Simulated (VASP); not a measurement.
# SrTiO3 (Pm-3m) in VASP: further runs

The runs below take SrTiO3 through G0W0 quasiparticle levels, with PBE.

All numbers are computed with VASP 6.6.1; they aren't measurements. Logs are shortened: lines on timing, memory, paths and dates and some standing lists are left out, and cuts for length are marked.

## (1) The cell of the first run

It takes space group Pm-3m (No. 221, cubic). Conventional cell: a = 3.905 Å, b = 3.905 Å, c = 3.905 Å, α = 90.00°, β = 90.00°, γ = 90.00°. Sr (site symmetry m-3m) has 12 O at 2.76 Å and 8 Ti at 3.38 Å within 3.6 Å. Within 2.6 Å of Ti (site symmetry m-3m) lie 6 O at 1.95 Å. O (site symmetry 4/mmm) has 2 Ti at 1.95 Å within 2.6 Å.

## (2) G0W0 quasiparticle levels, PBE

Contents of POSCAR:

```
SrTiO3
1.0
    3.9050000000      0.0000000000      0.0000000000
    0.0000000000      3.9050000000      0.0000000000
    0.0000000000      0.0000000000      3.9050000000
Sr Ti O
1 1 3
Direct
    0.0000000000      0.0000000000      0.0000000000
    0.5000000000      0.5000000000      0.5000000000
    0.5000000000      0.5000000000      0.0000000000
    0.5000000000      0.0000000000      0.5000000000
    0.0000000000      0.5000000000      0.5000000000
```

Contents of INCAR.step1:

```
PREC     = Accurate       # precision mode
ENCUT    = 500            # plane-wave cutoff, eV
EDIFF    = 1E-8           # SCF threshold, eV
ISMEAR   = 0              # smearing method
SIGMA    = 0.01           # smearing width, eV
LREAL    = False          # projectors in reciprocal space
LASPH    = True           # aspherical terms in the spheres
NELM     = 100            # most SCF steps
ALGO     = Normal         # electronic algorithm
LWAVE    = True           # write WAVECAR
LCHARG   = False          # write CHGCAR
GGA      = PE             # functional
```

Contents of INCAR.step2:

```
PREC     = Accurate       # precision mode
ENCUT    = 500            # plane-wave cutoff, eV
EDIFF    = 1E-8           # SCF threshold, eV
ISMEAR   = 0              # smearing method
SIGMA    = 0.01           # smearing width, eV
LREAL    = False          # projectors in reciprocal space
LASPH    = True           # aspherical terms in the spheres
NELM     = 1              # most SCF steps
ALGO     = Exact          # electronic algorithm
LWAVE    = True           # write WAVECAR
LCHARG   = False          # write CHGCAR
GGA      = PE             # functional
NBANDS   = 300            # bands
LOPTICS  = True           # frequency-dependent dielectric function
ISTART   = 1
```

Contents of INCAR.step3:

```
PREC     = Accurate       # precision mode
ENCUT    = 500            # plane-wave cutoff, eV
EDIFF    = 1E-8           # SCF threshold, eV
ISMEAR   = 0              # smearing method
SIGMA    = 0.01           # smearing width, eV
LREAL    = False          # projectors in reciprocal space
LASPH    = True           # aspherical terms in the spheres
ALGO     = EVGW0          # electronic algorithm
LWAVE    = False          # write WAVECAR
LCHARG   = False          # write CHGCAR
GGA      = PE             # functional
NELMGW   = 1            
NBANDS   = 300            # bands
ENCUTGW  = 113.3          # cutoff of the response function
NOMEGA   = 48             # frequency points
PRECFOCK = Fast         
ISTART   = 1            
NBANDSGW = 28
```

Contents of KPOINTS:

```
Automatic mesh
0
Gamma
  2 2 2
```

Potentials or basis: VASP PAW PBE potentials, release 64 (Sr_sv_GW, Ti_sv_GW, O_GW).

On the command line:

```sh
$ cat potpaw_PBE.64/Sr_sv_GW/POTCAR potpaw_PBE.64/Ti_sv_GW/POTCAR potpaw_PBE.64/O_GW/POTCAR > POTCAR
$ cp INCAR.step1 INCAR
$ mpirun -np 1 vasp_std > vasp.out
$ cp INCAR.step2 INCAR
$ mpirun -np 1 vasp_std > vasp.out
$ cp INCAR.step3 INCAR
$ mpirun -np 1 vasp_std > vasp.out
```

OUTCAR:

```text
PREC = Accurate
   ENCUT = 500
   EDIFF = 1E-8
   ISMEAR = 0
   LREAL = False
   LASPH = True
   GGA = PE
   NELMGW = 1
   ENCUTGW = 113.3
   PRECFOCK = Fast
   ISTART = 1

 ion  position               nearest neighbor table
   1  0.000  0.000  0.000-   3 2.76   4 2.76   5 2.76   4 2.76   5 2.76   3 2.76   5 2.76   5 2.76
                             3 2.76   4 2.76   4 2.76   3 2.76
   2  0.500  0.500  0.500-   3 1.95   4 1.95   5 1.95   3 1.95   4 1.95   5 1.95
   3  0.500  0.500  0.000-   2 1.95   2 1.95   1 2.76   1 2.76   1 2.76   1 2.76
   4  0.500  0.000  0.500-   2 1.95   2 1.95   1 2.76   1 2.76   1 2.76   1 2.76
   5  0.000  0.500  0.500-   2 1.95   2 1.95   1 2.76   1 2.76   1 2.76   1 2.76

  LATTYP: Found a simple cubic cell.
 ALAT       =     3.9050000000

  Lattice vectors:

 A1 = (   3.9050000000,   0.0000000000,   0.0000000000)
 A2 = (   0.0000000000,   3.9050000000,   0.0000000000)
 A3 = (   0.0000000000,   0.0000000000,   3.9050000000)

Analysis of symmetry for initial positions (statically):
=====================================================================
 Subroutine PRICEL returns:
 Original cell was already a primitive cell.

 Routine SETGRP: Setting up the symmetry group for a
 simple cubic supercell.

 Subroutine GETGRP returns: Found 48 space group operations
 (whereof 48 operations were pure point group operations)
 out of a pool of 48 trial point group operations.

The static configuration has the point symmetry O_h .

Analysis of symmetry for dynamics (positions and initial velocities):
=====================================================================
 Subroutine PRICEL returns:
 Original cell was already a primitive cell.

 Routine SETGRP: Setting up the symmetry group for a
 simple cubic supercell.

 Subroutine GETGRP returns: Found 48 space group operations
 (whereof 48 operations were pure point group operations)
 out of a pool of 48 trial point group operations.

The dynamic configuration has the point symmetry O_h .

 Subroutine INISYM returns: Found 48 space group operations
 (whereof 48 operations are pure point group operations),
 and found     1 'primitive' translations

----------------------------------------------------------------------------------------

                                     Primitive cell

  volume of cell :      59.5474

  direct lattice vectors                    reciprocal lattice vectors
     3.905000000  0.000000000  0.000000000     0.256081946  0.000000000  0.000000000
     0.000000000  3.905000000  0.000000000     0.000000000  0.256081946  0.000000000
     0.000000000  0.000000000  3.905000000     0.000000000  0.000000000  0.256081946

  length of vectors
     3.905000000  3.905000000  3.905000000     0.256081946  0.256081946  0.256081946

  position of ions in fractional coordinates (direct lattice)
     0.000000000  0.000000000  0.000000000
     0.500000000  0.500000000  0.500000000
     0.500000000  0.500000000  0.000000000
     0.500000000  0.000000000  0.500000000
     0.000000000  0.500000000  0.500000000

  ion indices of the primitive-cell ions
   primitive index   ion index
                 1           1
                 2           2
                 3           3
                 4           4
                 5           5

----------------------------------------------------------------------------------------

 KPOINTS: Automatic mesh

Automatic generation of k-mesh.
 Grid dimensions read from file:
 generate k-points for:    2    2    2

 Generating k-lattice:

  Cartesian coordinates                     Fractional coordinates (reciprocal lattice)
     0.128040973  0.000000000  0.000000000     0.500000000  0.000000000  0.000000000
     0.000000000  0.128040973  0.000000000     0.000000000  0.500000000  0.000000000
     0.000000000  0.000000000  0.128040973     0.000000000  0.000000000  0.500000000

  Length of vectors
     0.128040973  0.128040973  0.128040973

  Shift w.r.t. Gamma in fractional coordinates (k-lattice)
     0.000000000  0.000000000  0.000000000

 Subroutine IBZKPT returns following result:
 ===========================================

 Found      4 irreducible k-points:

 Following reciprocal coordinates:
            Coordinates               Weight
  0.000000  0.000000  0.000000      1.000000
  0.500000  0.000000  0.000000      3.000000
  0.500000  0.500000  0.000000      3.000000
  0.500000  0.500000  0.500000      1.000000
   k-points           NKPTS =      4   k-points in BZ     NKDIM =      8   number of bands    NBANDS=    300
   number of dos      NEDOS =    301   number of ions     NIONS =      5
   total plane-waves  NPLWV =  21952
   dimension x,y,z NGX =    28 NGY =   28 NGZ =   28
   dimension x,y,z NGXF=    56 NGYF=   56 NGZF=   56
   ions per type =               1   1   3
   NGX,Y,Z   is equivalent  to a cutoff of  11.92, 11.92, 11.92 a.u.
   NGXF,Y,Z  is equivalent  to a cutoff of  23.84, 23.84, 23.84 a.u.
 SYSTEM =  unknown system
   PREC   = accura    normal or accurate (medium, high low for compatibility)
   ISTART =      1    job   : 0-new  1-cont  2-samecut
   ICHARG =      0    charge: 1-file 2-atom 10-const
   ISPIN  =      1    spin polarized calculation?
   LNONCOLLINEAR =      F non collinear calculations
   LSORBIT =      F    spin-orbit coupling
   LASPH  =      T    aspherical Exc in radial PAW
   ENCUT  =  500.0 eV  36.75 Ry    6.06 a.u.   7.12  7.12  7.12*2*pi/ulx,y,z
   NELM   =     60;   NELMIN=  2; NELMDL=  0     # of ELM steps
   EDIFF  = 0.1E-07   stopping-criterion for ELM
   LREAL  =      F    real-space projection
   EDIFFG = 0.1E-06   stopping-criterion for IOM
   NSW    =      0    number of steps for IOM
   IBRION =     -1    ionic relax: 0-MD 1-quasi-New 2-CG
   NFREE  =      0    steps in history (QN), initial steepest desc. (CG)
   ISIF   =      0    stress and relaxation
   ISYM   =      3    0-nonsym 1-usesym 2-fastsym
   POTIM  = 0.5000    time-step for ionic-motion
   TEBEG  =    0.0;   TEEND  =   0.0 temperature during run
   PSTRESS=    0.0 pullay stress
   NELECT =      40.0000    total number of electrons
   NUPDOWN=      -1.0000    fix difference up-down
   EMIN   =  10.00;   EMAX   =-10.00  energy-range for DOS
   EFERMI =   0.00;   METHOD = LEGACY
   ISMEAR =     0;   SIGMA  =   0.01  broadening in eV -4-tet -1-fermi 0-gaus
   EFERMI_NEDOS =   21; number of points for ismear=-14 and -15
   IALGO  =     38    algorithm
   IMIX   =      4    mixing-type and parameters
     AMIX     =   0.40;   BMIX     =  1.00
     AMIX_MAG =   1.60;   BMIX_MAG =  1.00
  volume/ion in A,a.u.               =      11.91        80.37
  Fermi-wavevector in a.u.,A,eV,Ry     =   1.433751  2.709397 27.968714  2.055642
  Thomas-Fermi vector in A             =   2.553235
   LORBIT       =      0    0 simple, 1 ext, 2 COOP (PROOUT), +10 PAW based schemes
   GGA     = PE    functional components
   LHFCALC =     T    Hartree Fock is set to
   PRECFOCK=fast      Normal, Fast or Accurate (Low or Medium for compatibility)
   ENCUT4O =  -1.0   cutoff for four orbital integrals eV
   NKREDX  =     1    reduce k-point grid by
   NKREDY  =     1    reduce k-point grid by
   NKREDZ  =     1    reduce k-point grid by
   AEXX    =    1.0000 exact exchange contribution
   HFSCREEN=    0.0000 screening length (either q_TF or 0.3 A-1)
   HFSCREENC=   0.0000 screening length for correlation (either q_TF or 0.3 A-1)
   ENCUTFOCK=  -1.0 apply spherical cutoff to Coloumb kernel
   IVDW    =     0    specifies the selected vdW correction
   LEPSILON=     F    determine dielectric tensor
   LRPA    =     F    only Hartree local field effects (RPA)
   LRPAFORCE           =     F    calculate RPA forces
   ENCUTGW             = 113.3    cutoff for response function in eV
   ENCUTGWSOFT         =  90.6    soft cutoff for Coulomb kernel in GW response function in eV
   ENCUTLF             =  -1.0    cutoff for local field effects
   NELMGW              =     1    number of iterations in solving QP/BSE equation
   NELMHF              =     1    number of iterations in the inner HF iteration
   NKREDLFX            =     1    NKREDLFY  =   1   NKREDLFZ  =   1
 non-spin polarized calculation
 Gauss-broadening in eV      SIGMA  =   0.01
  energy-cutoff  :      500.00
  volume of cell :       59.55
 maximum number of plane-waves:      1516
  NGX = 16; NGY = 16; NGZ = 16
   NGX = 15   NGY = 15   NGZ = 15
 maximum number of plane-waves:       174
 NGX is ok and might be reduce to    14

 QP shifts <psi_nk| G(iteration)W_0 |psi_nk>: iteration 1
 for sc-GW calculations column KS-energies equals QP-energies in previous step
 and V_xc(KS)=  KS-energies - (<T + V_ion + V_H > + <T+V_H+V_ion>^1  + <V_x>^1)

 k-point   1 :       0.0000    0.0000    0.0000
  band No.  KS-energies  QP-energies   sigma(KS)   V_xc(KS)     V^pw_x(r,r')   Z            occupation Imag(sigma)

      1     -51.7929     -53.2004     -27.3409     -24.9577     -41.6904       0.5906       2.0000       1.7223
      2     -28.0258     -28.9194     -25.4955     -24.1158     -34.6619       0.6477       2.0000       1.0742
      3     -28.0258     -28.9194     -25.4955     -24.1158     -34.6619       0.6477       2.0000       1.0742
      4     -28.0258     -28.9194     -25.4955     -24.1158     -34.6619       0.6477       2.0000       1.0742
      5     -27.6772     -28.9785     -19.4428     -17.4464     -28.9783       0.6519       2.0000       1.3701
      6     -12.3173     -13.5835     -20.9582     -19.0472     -30.6682       0.6626       2.0000       1.5314
[... 20 lines left out ...]
     27      10.4796      10.9302     -10.0393     -10.5981      -5.2764       0.8064       0.0000      -0.2907
     28      11.2770      11.5948     -10.9709     -11.3684      -6.0964       0.7996       0.0000      -0.3019

 k-point   2 :       0.5000    0.0000    0.0000
  band No.  KS-energies  QP-energies   sigma(KS)   V_xc(KS)     V^pw_x(r,r')   Z            occupation Imag(sigma)

      1     -51.7917     -53.2065     -27.3368     -24.9594     -41.6920       0.5952       2.0000       1.7201
      2     -28.1180     -29.0002     -24.9928     -23.6203     -34.2839       0.6427       2.0000       1.1373
      3     -28.0229     -28.9199     -25.4978     -24.1204     -34.6485       0.6512       2.0000       1.0705
      4     -28.0229     -28.9199     -25.4978     -24.1204     -34.6485       0.6512       2.0000       1.0705
      5     -27.6268     -28.9094     -19.8289     -17.8802     -29.3204       0.6581       2.0000       1.3353
      6     -12.5435     -13.9258     -20.2983     -18.2558     -29.2393       0.6768       2.0000       1.4129
[... 20 lines left out ...]
     27      12.5138      13.2474     -11.6007     -12.5276      -6.7099       0.7914       0.0000      -0.3293
     28      13.1067      13.9806     -10.8767     -11.9687      -5.7742       0.8003       0.0000      -0.3258

 k-point   3 :       0.5000    0.5000    0.0000
  band No.  KS-energies  QP-energies   sigma(KS)   V_xc(KS)     V^pw_x(r,r')   Z            occupation Imag(sigma)

      1     -51.7903     -53.2137     -27.3345     -24.9611     -41.6930       0.5997       2.0000       1.7167
      2     -28.0898     -28.9466     -25.3584     -24.0314     -34.6066       0.6457       2.0000       1.1098
      3     -28.0898     -28.9466     -25.3584     -24.0314     -34.6066       0.6457       2.0000       1.1098
      4     -28.0207     -28.9168     -25.4972     -24.1247     -34.6350       0.6529       2.0000       1.0656
      5     -27.6344     -28.9387     -19.4777     -17.4874     -28.9986       0.6553       2.0000       1.3535
      6     -11.6693     -12.9347     -21.5524     -19.6449     -31.1302       0.6634       2.0000       1.4430
[... 20 lines left out ...]
     27      13.3561      14.3712     -12.4432     -13.7336      -7.3692       0.7867       0.0000      -0.3911
     28      14.6477      15.8465     -12.8784     -14.4169      -7.6098       0.7791       0.0000      -0.4024

 k-point   4 :       0.5000    0.5000    0.5000
  band No.  KS-energies  QP-energies   sigma(KS)   V_xc(KS)     V^pw_x(r,r')   Z            occupation Imag(sigma)

      1     -51.7889     -53.2151     -27.3329     -24.9625     -41.6934       0.6017       2.0000       1.7126
      2     -28.0861     -28.9428     -25.3610     -24.0379     -34.6009       0.6475       2.0000       1.1074
      3     -28.0861     -28.9428     -25.3610     -24.0379     -34.6009       0.6475       2.0000       1.1074
      4     -28.0861     -28.9428     -25.3610     -24.0379     -34.6009       0.6475       2.0000       1.1074
      5     -27.6160     -28.9257     -19.4931     -17.5056     -29.0068       0.6590       2.0000       1.3525
      6     -10.9726     -12.3228     -22.1767     -20.1876     -31.3808       0.6788       2.0000       1.3025
[... 20 lines left out ...]
     27      13.2133      14.7412     -21.5006     -23.7235     -14.3809       0.6874       0.0000      -0.7548
     28      13.2133      14.7412     -21.5006     -23.7235     -14.3809       0.6874       0.0000      -0.7548
```

Run time: 79 s. Hardware: 1 thread of Intel Xeon 6975P-C (Granite Rapids), shared host; peak memory 0.45 GiB.

Results:

| Item | Value |
| --- | --- |
| Band gap on the k mesh, mean-field level | 1.49 eV, indirect (least direct gap 1.85 eV) |
| Quasiparticle gap | 2.95 eV |
| Least direct quasiparticle gap | 3.38 eV |

Caveat: the k points lie up to 0.80 Å⁻¹ apart; screening cutoff and mesh are small and nothing is extrapolated, so the quasiparticle values aren't converged. A k mesh can miss the band edges.

(Part 1 of 2 ends here.)

Follow-up:

There is a warning in the output of the VASP run above:

```
Automatic setting of frequency mesh for GW failed. Frequency mesh
properly not suitable for determining QP energies. Consider
increasing number of kpoints.
```

The frequency grid, with NOMEGA = 48 and OMEGAMAX left to VASP, is too coarse for a Kohn–Sham gap of 1.49 eV. The warning speaks of k-points, but it appears when OMEGAMAX/NOMEGA is more than about half the Kohn–Sham gap, and a denser frequency grid ends it on the same k mesh.

So the calculation was run again with these lines in the INCAR, all else as before:

```
NOMEGA = 96
OMEGAMAX = 30
```

The warning no longer appears. A third run, with NOMEGA = 192, tests whether that is enough.

|  | first run | second run | third run |
| --- | --- | --- | --- |
| quasiparticle gap (eV) | 2.95 | 2.72 | 2.66 |
| least direct quasiparticle gap (eV) | 3.38 | 3.15 | 3.09 |

The coarse grid made the gap 0.23 eV wider than the second run's. Refining further moves it by only 0.06 eV, so about 2.66 eV is the value to keep from these settings. The k mesh, the bands and the response cutoff are unchanged, so this says nothing about their convergence.

All runs used VASP 6.6.1, the later ones in a build with local bug fixes that don't change this comparison. The second took 98 s on one core of an Intel Xeon 6975P-C, on a shared host.
